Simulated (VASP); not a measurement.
Input of a VASP 6.6.1 run:

File INCAR:

```
  ALGO = Normal
  EDIFF = 1E-8
  ENCUT = 600
  IBRION = 6
  ISIF = 3
  ISMEAR = -1
  LASPH = True
  LCHARG = False
  LREAL = False
  LWAVE = False
  NELM = 60
  NFREE = 2
  NSW = 1
  POTIM = 0.015
  PREC = Accurate
  SIGMA = 0.15
```

The input KPOINTS:

```
k-points
0
Gamma
  24 24 24
```

POSCAR

```
TiN
1.0
    0.0000000000      2.0866062229      2.0866062229
    2.0866062229      0.0000000000      2.0866062229
    2.0866062229      2.0866062229      0.0000000000
Ti N
1 1
Direct
    0.0000000000      0.0000000000      0.0000000000
    0.5000000000      0.5000000000      0.5000000000
```

Potentials or basis: VASP PAW LDA potentials, release 64 (Ti_sv, N).

Launch:

```console
$ cat potpaw_LDA.64/Ti_sv/POTCAR potpaw_LDA.64/N/POTCAR > POTCAR
$ mpirun -np 1 vasp_std > vasp.out
```

Question: Estimate the elastic constants C11, C12, C44.

Answer: 692, 132, 177 GPa.

Question: Predict the Voigt bulk modulus.

Answer: 319 GPa.

Question: Predict the highest phonon frequency at Γ.

Answer: 552 cm⁻¹.

Phonon frequencies in cm⁻¹ (negative: imaginary):
```tsv
q point	frequencies
(0.000, 0.000, 0.000)	0 0 0 552 552 552
```

Time and hardware: the LDA elastic-constant run behind this (2 atoms in its input) took 2.1 h of wall time on one MPI rank of virtual AMD Turin. The host was shared with other jobs, which can slow a run.

Checking the settings:

There is a warning in the output of the VASP run above:

```
Your highest band is occupied at some k-points! Unless you are
performing a calculation for an insulator or semiconductor, without
unoccupied bands, you have included TOO FEW BANDS!! Please increase
the parameter NBANDS in file INCAR to ensure that the highest band
is unoccupied at all k-points. It is always recommended to include
a few unoccupied bands to accelerate the convergence of
molecular-dynamics runs (even for insulators or semiconductors),
since the presence of unoccupied bands improves wavefunction
prediction and helps to suppress 'band-crossings'.
```

With 12 bands the highest one wasn't always empty. A run without an empty band can't tell whether further states should be occupied, and if they should, its results are off.

So the calculation was run again with this line in the INCAR, all else as before:

```
NBANDS = 18
```

The warning no longer appears.

|  | first run | second run |
| --- | --- | --- |
| highest mode of the calculated cell (cm⁻¹) | 552 | 552 |

Here the values hardly move, which could only be known by checking.

Both runs used VASP 6.6.1, the later one in a build with local bug fixes. The second took 94 min on one core of an Intel Xeon Platinum 8375C, on a shared host.
